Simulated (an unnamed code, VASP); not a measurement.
# PtSeO: VASP beside the unnamed code

Aim: how closely do two programs agree when they are given the same cell, functional and k mesh? The cell is invented: As first built, before any earlier steps moved the atoms or strained the cell (in the runner's words): it takes the PtSeS structure with some of its atoms replaced by other elements, volume scaled by an estimate. It may not be a known or stable phase. Of the first pair: The cell is a member of a volume series, scaled by 0.94 from a relaxed one, so a pressure remains. Valence electrons are named where the data sets of a main pair hold unlike numbers.

Method: plane waves, with VASP 6.6.1 beside it; PBEsol, in the unnamed code.

**1. The starting structure**

The structure is trigonal, space group P3m1 (No. 156). Conventional cell: a = 3.378 Å, b = 3.378 Å, c = 4.190 Å, α = 90.00°, β = 90.00°, γ = 120.00°. Pt has 3 O at 2.18 Å and 3 Se at 2.34 Å nearest. Nearest to Se lie 3 Pt at 2.34 Å. O has 3 Pt at 2.18 Å nearest. As first built, before any earlier steps moved the atoms or strained the cell (in the runner's words): sites of the PtSeS structure (space group 156) filled with other elements, volume scaled by an estimate. Farther neighbours and most contacts between anions are not listed.

As a file:

```xyz
3
Lattice="3.3781 0.0000 0.0000 -1.6891 2.9256 0.0000 0.0000 0.0000 4.1896" Properties=species:S:1:pos:R:3 pbc="T T T"
Pt    0.0000    1.9504    0.1090
Se    0.0000    0.0000    3.0082
O     1.6891    0.9752    1.0725
```

**2. VASP: single point, PBEsol, volume scaled by 0.94**

With cell and atoms fixed, the geometry can't cause a difference; cores, projectors, grids and the points listed under the comparison can.

Lines of VASP's logs that name or quote its potential files are left out.

INCAR reads:

```
SYSTEM = PtSeO
PREC = Accurate
ENCUT = 520
EDIFF = 1E-06
NELM = 100
ISMEAR = -1
SIGMA = 0.05
LREAL = .FALSE.
ALGO = Normal
GGA = PS
NBANDS = 17
LORBIT = 11
LWAVE = .FALSE.
LCHARG = .FALSE.
ISIF = 2
```

POSCAR reads:

```
PtSeO
1.0
    3.3781363455     -0.0000000239      0.0000000000
   -1.6890687046      2.9255515970      0.0000000000
    0.0000000000      0.0000000000      4.1896387048
Pt Se O
1 1 1
Direct
    0.3333333300      0.6666666700      0.0260135360
    0.0000000000      0.0000000000      0.7180030245
    0.6666666700      0.3333333300      0.2559834395
```

KPOINTS reads:

```
Automatic mesh
0
Gamma
8 8 5
0 0 0
```

PAW data sets: Pt, Se and O (PBE family, release 64).

Started as:

```
mpirun -np 1 vasp_std
```

Numbers of over 12 decimals in the logs are rounded to 6 here.

Log:

```text
[banner, memory and clock lines left out]
running    1 mpi-ranks, on    1 nodes
 distrk:  each k-point on    1 cores,    1 groups
 distr:  one band on    1 cores,    1 groups

 POSCAR found type information on POSCAR PtSeO
 POSCAR found :  3 types and       3 ions
|                                                                             |
|               ----> ADVICE to this user running VASP <----                  |
|                                                                             |
|     You enforced a specific xc type in the INCAR file but a different       |
|     [... a line on the potential file left out ...]
|     I HOPE YOU KNOW WHAT YOU ARE DOING!                                     |
|                                                                             |

 LDA part: xc-table for (Slater+PW92), standard interpolation
 POSCAR, INCAR and KPOINTS ok, starting setup
 FFT: planning ... GRIDC
 FFT: planning ... GRID_SOFT
 FFT: planning ... GRID
 WAVECAR not read
 entering main loop
       N       E                     dE             d eps       ncg     rms          rms(c)
DAV:   1     0.112740996049E+03    0.11274E+03   -0.11395E+04  1360   0.121E+03
DAV:   2    -0.149283901011E+02   -0.12767E+03   -0.12416E+03  1668   0.252E+02
DAV:   3    -0.195022576211E+02   -0.45739E+01   -0.45461E+01  1596   0.503E+01
DAV:   4    -0.195256913215E+02   -0.23434E-01   -0.23429E-01  1756   0.383E+00
DAV:   5    -0.195258565441E+02   -0.16522E-03   -0.16522E-03  1622   0.312E-01    0.198E+01
DAV:   6    -0.176714148725E+02    0.18544E+01   -0.11564E+01  1433   0.421E+01    0.136E+01
DAV:   7    -0.169910715585E+02    0.68034E+00   -0.67081E+00  1443   0.189E+01    0.659E+00
DAV:   8    -0.169148312909E+02    0.76240E-01   -0.53763E-01  1531   0.556E+00    0.183E+00
DAV:   9    -0.169096893192E+02    0.51420E-02   -0.46338E-02  1446   0.177E+00    0.553E-01
DAV:  10    -0.169092526754E+02    0.43664E-03   -0.25478E-03  1556   0.383E-01    0.230E-01
DAV:  11    -0.169090196015E+02    0.23307E-03   -0.68244E-04  1468   0.192E-01    0.644E-02
DAV:  12    -0.169090171979E+02    0.24037E-05   -0.12956E-04  1653   0.747E-02    0.164E-02
DAV:  13    -0.169090155333E+02    0.16646E-05   -0.16829E-05  1463   0.283E-02    0.648E-03
DAV:  14    -0.169090158377E+02   -0.30441E-06   -0.18184E-06   857   0.970E-03
   1 F= -.16909016E+02 E0= -.16908683E+02  d E =-.665674E-03
```

Parts of OUTCAR (step 2):

```text
ion  position               nearest neighbor table
   1  0.333  0.667  0.026-   3 2.18   3 2.18   3 2.18   2 2.34   2 2.34   2 2.34
   2  0.000  0.000  0.718-   1 2.34   1 2.34   1 2.34
   3  0.667  0.333  0.256-   1 2.18   1 2.18   1 2.18

  LATTYP: Found a hexagonal cell.
 ALAT       =     3.3781363455
 C/A-ratio  =     1.2402219083

 Subroutine GETGRP returns: Found  6 space group operations
 (whereof  6 operations were pure point group operations)

The static configuration has the point symmetry C_3v.

 Found     40 irreducible k-points:

   k-points           NKPTS =     40   k-points in BZ     NKDIM =     40   number of bands    NBANDS=     17

   dimension x,y,z NGX =    28 NGY =   28 NGZ =   32
   dimension x,y,z NGXF=    56 NGYF=   56 NGZF=   64

   ENCUT  =  520.0 eV  38.22 Ry    6.18 a.u.   6.28  6.28  7.79*2*pi/ulx,y,z

   NELECT =      22.0000    total number of electrons

 k-points in reciprocal lattice and weights: Automatic mesh
   0.00000000  0.00000000  0.00000000       0.003
   0.12500000  0.00000000  0.00000000       0.019
   0.25000000  0.00000000  0.00000000       0.019
   0.37500000  0.00000000  0.00000000       0.019
   0.50000000  0.00000000  0.00000000       0.009
   0.12500000  0.12500000  0.00000000       0.019
   0.25000000  0.12500000  0.00000000       0.038
   0.37500000  0.12500000  0.00000000       0.038
   0.25000000  0.25000000  0.00000000       0.019
[...]
0.25000000  0.25000000  0.40000000       0.038
   0.37500000  0.25000000  0.40000000       0.038

 average (electrostatic) potential at core
       1 -67.0633       2 -51.5103       3 -67.6969

 E-fermi :   7.8580

 k-point     1 :       0.0000    0.0000    0.0000
  band No.  band energies     occupation
    ...
      7       4.0538      2.00000
      8       5.9912      2.00000
      9       6.2054      2.00000
     10       6.2054      2.00000
     11       7.8347      1.22892
     12      10.0929      0.00000
     13      10.0929      0.00000
     14      10.9601      0.00000
     15      14.1306      0.00000
     16      17.5275      0.00000
    ...

 k-point     2 :       0.1250    0.0000    0.0000
  band No.  band energies     occupation
    ...
      7       3.8353      2.00000
      8       5.2511      2.00000
      9       6.2281      2.00000
     10       6.3385      2.00000
     11       7.3523      1.99992
     12       9.9638      0.00000
     13      10.0539      0.00000
     14      11.7596      0.00000
     15      15.1140      0.00000
     16      17.0150      0.00000
    ...

 k-point     3 :       0.2500    0.0000    0.0000
  band No.  band energies     occupation
    ...
      7       3.4956      2.00000
      8       4.6201      2.00000
      9       5.9791      2.00000
     10       5.9943      2.00000
     11       6.5162      2.00000
     12       9.8432      0.00000
     13      10.1691      0.00000
     14      13.3639      0.00000
     15      15.2539      0.00000
     16      17.5187      0.00000
    ...

  Total        3.7680606      3.7680598      2.7595698     -0.0000007      0.0000000      0.0000000
  in kB      145.8031641    145.8031335    106.7801331     -0.0000275      0.0000000      0.0000000
  external PRESSURE =     132.7954769 kB  Pullay stress =       0.0000000 kB

  energy-cutoff  :      520.00
  volume of cell :       41.41
      direct lattice vectors                 reciprocal lattice vectors
     3.378136346 -0.000000024  0.000000000     0.296021209  0.170907996  0.000000000
    -1.689068705  2.925551597  0.000000000     0.000000002  0.341815884  0.000000000
     0.000000000  0.000000000  4.189638705     0.000000000  0.000000000  0.238684066

 POSITION                                       TOTAL-FORCE (eV/Angst)
 -----------------------------------------------------------------------------------
     -0.00000      1.95037      0.10899        -0.000000      0.000000      0.535613
      0.00000      0.00000      3.00817         0.000000      0.000000     -1.020885
      1.68907      0.97518      1.07248        -0.000000     -0.000000      0.485273
 -----------------------------------------------------------------------------------
    total drift:                               -0.000028      0.000016      0.000610

  FREE ENERGIE OF THE ION-ELECTRON SYSTEM (eV)
  ---------------------------------------------------
  free  energy   TOTEN  =       -16.9090158377 eV

  energy  without entropy=      -16.9083501635  energy(sigma->0) =      -16.90868300

 total charge
# of ion       s       p       d       tot
------------------------------------------
    1        0.695   0.739   8.066   9.500
    2        1.510   2.237   0.127   3.874
    3        1.577   3.301   0.000   4.878
--------------------------------------------------
tot          3.782   6.277   8.193  18.253

[... 3 further parts left out ...]
```

The gap is read on the k-mesh alone, so it is an upper bound where the band edges lie off the mesh. The PAW data sets were made with PBE, which is usual practice but a small mismatch for other functionals. The scan keeps the cell's shape and the fractional positions fixed.

**3. The unnamed code: single point, PBEsol, volume scaled by 0.94**

The unnamed code runs on its default PAW (the set named soft_2) files.

The same cell, functional, mesh and smearing now go to the unnamed code, which takes its cutoff from its data sets.

input.yaml reads:

```yaml
crystal:
  lattice:
    - [3.3781363455, -2.39e-08, 0.0]
    - [-1.6890687046, 2.925551597, 0.0]
    - [0.0, 0.0, 4.1896387048]
  atoms:
    - { symbol: Pt, position: [0.33333333, 0.66666667, 0.026013536] }
    - { symbol: Se, position: [0.0, 0.0, 0.7180030245] }
    - { symbol: O, position: [0.66666667, 0.33333333, 0.2559834395] }
hamiltonian:
  xc: pbesol
  pseudopotentials: { kind: paw }
kpoints:
  mp_grid: { grid: [8, 8, 5] }
scf:
  occupations: { method: fermi_dirac, width: 0.05 }
  n_extra_bands: 4
output:
  forces: true
  stress: true
  eigenvalues: true
  write_density: true
  write_potential: true
  elf: true
  volumetric_format: npy
```

Started as:

```
dft run input.yaml --threads 2 --pin off --max-ram 4608MiB --backend cpu --events-out ev --progress --plain --runs-dir out
```

Log:

```text
Warning: the atoms were moved onto the symmetric positions of the space group found under crystal.symmetry.tolerance 1.0e-5 (fractional; no operation is sought that the atoms, as they stand in a round, miss by more than twice it, and no atom is moved by as much as it), and the run uses the moved positions. Before a round's move an operation carried an atom to 3.38e-8 Å from where it should land, the largest such dist [...]
scf.n_extra_bands = 4 over 20 filled bands (N_el = 40.0): the run solves 24 bands
Engine: dft, x86_64-unknown-linux-gnu
Pseudopotentials: kind: paw
Pseudopotential: Pt, paw, valence charge 18, recommended cutoff 420 eV (normal), Pt.paw
Pseudopotential: Se, paw, valence charge 16, recommended cutoff 420 eV (normal), Se.paw
Pseudopotential: O, paw, valence charge 6, recommended cutoff 420 eV (normal), O.paw
Functional definition: PBEsol
  exchange = pbesol_x
  correlation = pbesol_c
Crystal: 3 atoms, lattice volume = 41.406 Å³
Basis set: ecut = 420 eV, 807 PW (Γ), exchange–correlation on 48×48×60 points (8 copies of the dense FFT grid, shifted against one another)
Bands: 24, of which v1, the nominal top of the filled ones, is band 20 counted from 1 (19 counted from 0)
Symmetry: 6 space group operations
Space group: P3m1 (ITA 156), of the structure as read, at distance tolerance 3.5e-5 Å
k-points: 40 of 320 (time reversal used)
Non-local potential: Pt, projectors of the file, l = 0: 3, l = 1: 2, l = 2: 2, l = 3: 1
Non-local potential: Se, projectors of the file, l = 0: 2, l = 1: 2, l = 2: 3, l = 3: 1
Non-local potential: O, projectors of the file, l = 0: 2, l = 1: 2, l = 2: 1
PAW form: soft (Blöchl's): semilocal exchange-correlation on the pseudo side does not see the compensation charge
PAW frozen core: Pt, regenerated for the run's functional, and the local potential with it (the file was generated under x = pbe(κ = 0.804, μ = 0.219515), c = pbe(β = 0.066725))
PAW frozen core: Se, regenerated for the run's functional, and the local potential with it (the file was generated under x = pbe(κ = 0.804, μ = 0.219515), c = pbe(β = 0.066725))
PAW frozen core: O, regenerated for the run's functional, and the local potential with it (the file was generated under x = pbe(κ = 0.804, μ = 0.219515), c = pbe(β = 0.066725))
PAW one-centre angular grid: Pt, 590 points (default); XC on 64 Gauss nodes
PAW one-centre angular grid: Se, 590 points (default); XC on 64 Gauss nodes
PAW one-centre angular grid: O, 110 points (default); XC on 64 Gauss nodes
Initial density: superposition of atomic densities (neutral atoms: chi_scale 0, normalization atom), corrected by the library's trained network
Initial wavefunctions: pseudopotential atomic-orbital guess
Functional: x = pbesol(κ = 0.804, μ = 0.123457), c = pbesol(β = 0.046)
SCF iter   1: F=—  HF=-18367.225534 eV  |F-HF|=—  |Δ(HF+E_count)|=         —  Δρ=9.04e-3  dr2=2.47e-2  ethr=1.77e-3  ⟨swp⟩=6.0  Hψ=4114  notcnv=0
preconditioner: auto → Resta (q_TF=auto, 2.713 Å⁻¹)  ε∞=7.2  [insulator: Δε(μ)=0.174 eV  Ē_g=10.860 eV  σ=0.050 eV  W_gap=0.60  n_scr=20 (ndim 8)  ℏωp=27.1 eV  f_vac=0.000  D(μ)=0.07/eV (n_scr^D=0)  ε∞_Penn≈7.2]
SCF iter   2: F=—  HF=-18367.220032 eV  |F-HF|=—  |Δ(HF+E_count)|=   5.50e-3  Δρ=4.44e-3  dr2=7.18e-3  ethr=6.17e-5  ⟨swp⟩=2.7  Hψ=1788  notcnv=0
SCF iter   3: F=—  HF=-18367.218003 eV  |F-HF|=—  |Δ(HF+E_count)|=   2.03e-3  Δρ=7.82e-4  dr2=4.03e-4  ethr=1.80e-5  ⟨swp⟩=2.0  Hψ=1500  notcnv=0
SCF iter   4: F=—  HF=-18367.217906 eV  |F-HF|=—  |Δ(HF+E_count)|=   9.70e-5  Δρ=3.46e-4  dr2=5.18e-5  ethr=1.01e-6  ⟨swp⟩=2.0  Hψ=1557  notcnv=0
SCF iter   5: F=—  HF=-18367.217908 eV  |F-HF|=—  |Δ(HF+E_count)|=   1.47e-6  Δρ=8.25e-5  dr2=3.84e-6  ethr=1.29e-7  ⟨swp⟩=2.3  Hψ=1356  notcnv=0
SCF iter   6: F=—  HF=-18367.217908 eV  |F-HF|=—  |Δ(HF+E_count)|=   3.70e-8  Δρ=1.96e-5  dr2=1.44e-7  ethr=9.59e-9  ⟨swp⟩=2.1  Hψ=1346  notcnv=0
SCF iter   7: F=-18367.217908 eV  HF=-18367.217908 eV  |F-HF|=1.77e-9  |Δ(HF+E_count)|=   5.11e-8  Δρ=3.72e-6  dr2=6.87e-9  ethr=2.50e-10  ⟨swp⟩=7.8  Hψ=5790  notcnv=0
SCF 1 converged in 7 iterations: F = -18367.217908 eV  dr2 = 6.87e-9
  greatest PAW one-centre occupation: 1.000 electrons in one spin orbital (limit 2), on the Pt atom at site 0 (counted from 0), in its partial waves of l = 0
SCF converged after 7 iterations
Free energy (F): -18367.217908 eV
Harris-Foulkes:  -18367.217908 eV  (|F-HF|=1.77e-9)
Internal energy: -18367.217319 eV  (E = F + TS)
E sigma→0 (E₀):  -18367.217614 eV
Entropy (-TS):   -0.000589 eV (-0.196 meV/atom)
Fermi energy:    15.595946 eV
--- Per-component energies (eV) ---
  E_band       = -529.334772
  E_kinetic    = 932.768446
  E_local      = -4252.137390  (includes V_loc(G=0)·N_el)
  E_nonlocal   = -339.681386
  E_hartree    = 1867.644664
  E_xc         = -437.725829
  E_vxc        = -495.597084  (∫ρ·V_xc dr)
  E_paw        = -11336.768856  (= ΣΔE_a)
  E_vpaw       = -109.977627  (= ΣTr[D̂ρ^β])
  E_aug_tail   = 0.001892  (compensation charges beyond the density's cutoff)
  E_ewald      = -4802.649579
  E_core_change = 1.330720  (= ΣΔE_core)
  E_smearing   = -0.000589  (= −TS)
  E_closure    = -0.000000  (closes the sum)
  Σ components = -18367.217908   (vs F -18367.217908, Δ=0.00e0)
--- Forces (eV/Å), atoms counted from 1 ---
  atom   1  Pt    -0.00000000    -0.00000000     0.48643948
  atom   2  Se     0.00000000    -0.00000000    -0.94707257
  atom   3  O     -0.00000000     0.00000000     0.46066306
  max |Σ_I F_I| component: 3.00e-5 eV/Å
--- Stress (GPa, compression-positive) ---
       14.078130      -0.000000      -0.000000
       -0.000000      14.078130       0.000000
       -0.000000       0.000000      10.506403
  P = ⅓ Tr σ = 12.8876 GPa (128.876 kbar)
--- Band table (eV; the first three rows and the last of 40) ---
  k-point 0: bands = [... 16 lower, 13.7180, 13.9408, 13.9408, 15.5571, 17.8369, 17.8369, 18.6873, 21.8813]
  k-point 1: bands = [... 16 lower, 13.3913, 13.7360, 13.7360, 14.5861, 18.1631, 18.1631, 20.2420, 22.2187]
  k-point 2: bands = [... 16 lower, 11.9773, 13.4178, 13.4178, 14.2021, 18.6953, 18.6953, 22.3040, 23.1353]
  k-point 39: bands = [... 16 lower, 11.6382, 12.5459, 13.4213, 13.9109, 17.0475, 18.2821, 21.1937, 24.2233]
```

Elapsed: 1.7 s, on 2 threads of Intel Xeon Platinum 8375C at 2.90GHz (Ice Lake), shared host; peak memory 0.5 GiB.

The run ends at a pressure of 12.89 GPa, with forces up to 0.95 eV/Å.

**4. Comparison**

Known differences besides the potentials themselves: the data sets hold 40 valence electrons in the unnamed code (on its default PAW (the set named soft_2) files) and 22 in VASP; the cutoff is 420 eV in the unnamed code and 520 eV in VASP; the unnamed code makes its cores anew for this functional, VASP keeps those of its PBE data sets; VASP leaves aspherical gradient terms in its spheres out (LASPH is not set), the unnamed code keeps them. Total energies have different zeros and are not compared.

Both answers:

```tsv
quantity	unnamed code	VASP	difference
pressure (GPa)	12.89	13.28	-0.39
pressure without the unnamed code's Pulay correction (GPa)	12.53	13.28	-0.75
gap on the k mesh (eV)	0.183	0.157	+0.026
```

Forces (eV/Å; atoms numbered as in POSCAR):

```tsv
atom	unnamed code x, y, z	VASP x, y, z
Pt1	0.000, 0.000, 0.486	0.000, 0.000, 0.536
Se2	0.000, 0.000, -0.947	0.000, 0.000, -1.021
O3	0.000, 0.000, 0.461	0.000, 0.000, 0.485
```

The forces differ by 31 meV/Å r.m.s., which is 7.4 % of the r.m.s. force of 0.417 eV/Å (both taken over all components). A gap on the mesh is an upper bound, since the band edges may lie between its points; neither run holds spin-orbit coupling, which can move the band edges of a compound of Pt. The unnamed code's pressure holds a Pulay correction of 0.35 GPa; VASP's holds none.

**5. Other set-ups**

Further runs change the set-up of one program: the unnamed code's method, potentials or start, or VASP's data sets, cutoff or form of LDA. The table gives the unnamed code less VASP for each quantity, since a change that brings one quantity closer may part another.

```tsv
run	r.m.s. force difference (meV/Å)	pressure (GPa)	gap on the k mesh (eV)	pressure without the unnamed code's Pulay correction (GPa)
as above	31	-0.39	0.026	-0.75
cores kept as stored	27	-0.32	0.026	-0.67
The unnamed code's larger PAW set (cutoff 900 eV)	29	-0.33	0.033	
norm-conserving potentials (cutoff 1170 eV)	33	-0.63	0.020
```

Wall times of the further runs, in the table's order: the unnamed code 1.2 s, the unnamed code 4.2 s and the unnamed code 4 s, on 2 threads of Intel Xeon Platinum 8375C at 2.90GHz (Ice Lake), shared host.

(Part 1 of 2 ends here.)

[Lines on the potential files, build, host, timing and source positions are cut from VASP's logs without a mark.]

[Logs are printed without paths, hosts, clocks, repeated set-up lines and the standing remarks that a program may print on its own settings, such as how far it seeks lower states.]

[Hosts, paths, dates, database ids (printed as entryN), source tags and the programs' standing remarks are cut or masked in the printed files.]

[VASP runs that did not converge can be left out without a line of their own.]
